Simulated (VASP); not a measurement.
A run of VASP 6.6.1 is set up as follows.

POSCAR

```
ZrS
1.0
    0.0000000000      2.6250000000      2.6250000000
    2.6250000000      0.0000000000      2.6250000000
    2.6250000000      2.6250000000      0.0000000000
Zr S
1 1
Direct
    0.0000000000      0.0000000000      0.0000000000
    0.5000000000      0.5000000000      0.5000000000
```

Contents of INCAR.step1:

```
PREC = Accurate
ENCUT = 600
ISMEAR = 0
SIGMA = 0.1
LREAL = False
LASPH = True
NELM = 100
GGA = PE
ALGO = Normal
EDIFF = 1E-4
LWAVE = True
LCHARG = False
```

Contents of INCAR.step2:

```
PREC = Accurate
ENCUT = 600
EDIFF = 1E-6
ISMEAR = 0
SIGMA = 0.1
LREAL = False
LASPH = True
NELM = 100
ALGO = Normal
ISIF = 3
LWAVE = False
LCHARG = False
METAGGA = R2SCAN
LMIXTAU = True
IBRION = 2
NSW = 80
EDIFFG = -0.01
ISTART = 1
```

Contents of KPOINTS:

```
regular mesh
0
Gamma
  4 4 4
```

Potentials or basis: VASP PAW PBE potentials, release 64 (Zr_sv, S).

Launch:

```console
$ cat potpaw_PBE.64/Zr_sv/POTCAR potpaw_PBE.64/S/POTCAR > POTCAR
$ cp INCAR.step1 INCAR
$ mpirun -np 1 vasp_std > vasp.out
$ cp INCAR.step2 INCAR
$ mpirun -np 1 vasp_std > vasp.out
```

Question: Predict the relaxed cell.

Answer: a = 3.690 Å, b = 3.690 Å, c = 3.690 Å, α = 60.00°, β = 60.00°, γ = 60.00°.

Question: What does it give for the space group after relaxing (to 0.05 Å)?

Answer: Fm-3m (No. 225).

Question: What does it give for the relaxed volume?

Answer: 17.77 Å³/atom.

Step by step:
```csv
step,energy change (eV),largest force (eV/Å),pressure (GPa),volume (Å³)
1,0.0000,0.0000,-2.39,36.18
2,0.0025,0.0000,3.18,34.78
3,-0.0048,0.0000,-0.02,35.54
```

Caveat: the k points lie up to 0.52 Å⁻¹ apart in the final cell; the PAW data sets were made with another functional, which shifts forces and pressure a little.

The r2SCAN cell relaxation behind this (2 atoms in its input) took 2.5 min of wall time on one MPI rank of Intel Xeon 8259CL. The host was shared with other jobs.

Follow-up:

There is a warning in the output of the VASP run above:

```
Your highest band is occupied at some k-points! Unless you are
performing a calculation for an insulator or semiconductor, without
unoccupied bands, you have included TOO FEW BANDS!! Please increase
the parameter NBANDS in file INCAR to ensure that the highest band
is unoccupied at all k-points. It is always recommended to include
a few unoccupied bands to accelerate the convergence of
molecular-dynamics runs (even for insulators or semiconductors),
since the presence of unoccupied bands improves wavefunction
prediction and helps to suppress 'band-crossings'.
```

With 13 bands the highest one wasn't always empty. A run without an empty band can't tell whether further states should be occupied, and if they should, its results are off.

The run was repeated with this line in the INCAR, and nothing else changed:

```
NBANDS = 19
```

The warning no longer appears.

|  | first run | second run |
| --- | --- | --- |
| relaxed volume per atom (Å³) | 17.77 | 17.77 |
| relaxed length of the first cell vector (Å) | 3.690 | 3.690 |

Here the values hardly move, which could only be known by checking.

Both runs used VASP 6.6.1, the later one in a build with local bug fixes. The second took 124 s on one core of an Intel Xeon Platinum 8375C, on a shared host.
